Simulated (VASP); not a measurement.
Runs of VASP 6.6.1 on MgZnO4. The structure is that of space group P4/mmm (No. 123), or close to it. The cells are those of the table. 

```csv
potentials or basis,cell,k mesh,cutoff (eV),smearing,second run,gap on the mesh (eV),pressure (GPa),largest force (eV/Å)
"VASP PAW PBE potentials, release 64 (Mg, Zn, O)","a = 2.892, b = 2.892, c = 9.115 Å, 6 atoms",10 × 10 × 4,520,gaussian 0.02 eV,-,0.89,0.3,(b)
"VASP PAW PBE potentials, release 64 (Mg_sv, Zn, O)","a = 3.252, b = 3.252, c = 5.486 Å, 6 atoms",6 × 6 × 4,600,gaussian 0.1 eV,valence_matched,none,64.1,30.52
"VASP PAW PBE potentials, release 64 (Mg_sv, Zn, O)","a = 2.893, b = 2.893, c = 8.764 Å, 6 atoms",6 × 6 × 4,600,gaussian 0.1 eV,valence_matched,0.87,(a),0.15
"VASP PAW PBE potentials, release 64 (Mg, Zn, O)","a = 2.893, b = 2.893, c = 8.764 Å, 6 atoms",6 × 6 × 4,520,gaussian 0.1 eV,-,0.87,0.4,0.15
"VASP PAW PBE potentials, release 64 (Mg, Zn, O)","a = 3.252, b = 3.252, c = 5.486 Å, 6 atoms",6 × 6 × 4,520,gaussian 0.1 eV,-,none,64.0,30.61
```

Alike in all rows: task single point; level PBE; no spin polarisation.

**Question.** Fill in the values left out.

**Answer.** (a) 0.5; (b) 0.14.

Caveats: the cutoff is under 1.25 times the usual one of these potentials, so pressure, stress and relaxed cells hold a basis-set (Pulay) error (some runs); the standard files for N, O and F lose accuracy on very short bonds (some runs); forces of over 1 eV/Å act on the atoms, so gaps and moduli don't describe the material at rest (some runs).

A k mesh can miss the band edges.

A gap of «none» marks levels without a gap at the run's occupations.

The runs don't all hold the same shells in valence.

A second look at the settings:

There is a fault in the input of some of the VASP runs behind these results. With these potentials the plane-wave cutoff is too low for an accurate stress. An incomplete basis shows most in the stress, where it acts as a false pressure (Pulay stress), and so also in a relaxed cell. The usual choice for stresses is about 1.3 times the largest ENMAX.

Each run in the table below was done again with the change shown and all else as before. No other runs are compared here.

| run | change | quantity | first run | second run |
| --- | --- | --- | --- | --- |
| MgZnO4, PBE, 6×6×4 mesh, Mg_sv, input cell of 9.67 Å³ per atom | ENCUT 600 → 650 | pressure (GPa) | 64.07 | 63.92 |
| MgZnO4, PBE, 6×6×4 mesh, Mg_sv, input cell of 12.22 Å³ per atom | ENCUT 600 → 650 | largest force on an atom (eV/Å) | 0.153 | 0.146 |

The values in the table hardly move, which could only be known by checking.

All runs used VASP 6.6.1, the later ones in a build with local bug fixes that don't change this comparison. The second runs took 53 s to 55 s each on one core of an Intel Xeon, on a shared host.

The runs were started with `mpirun -np 1 vasp_std > vasp.out`.
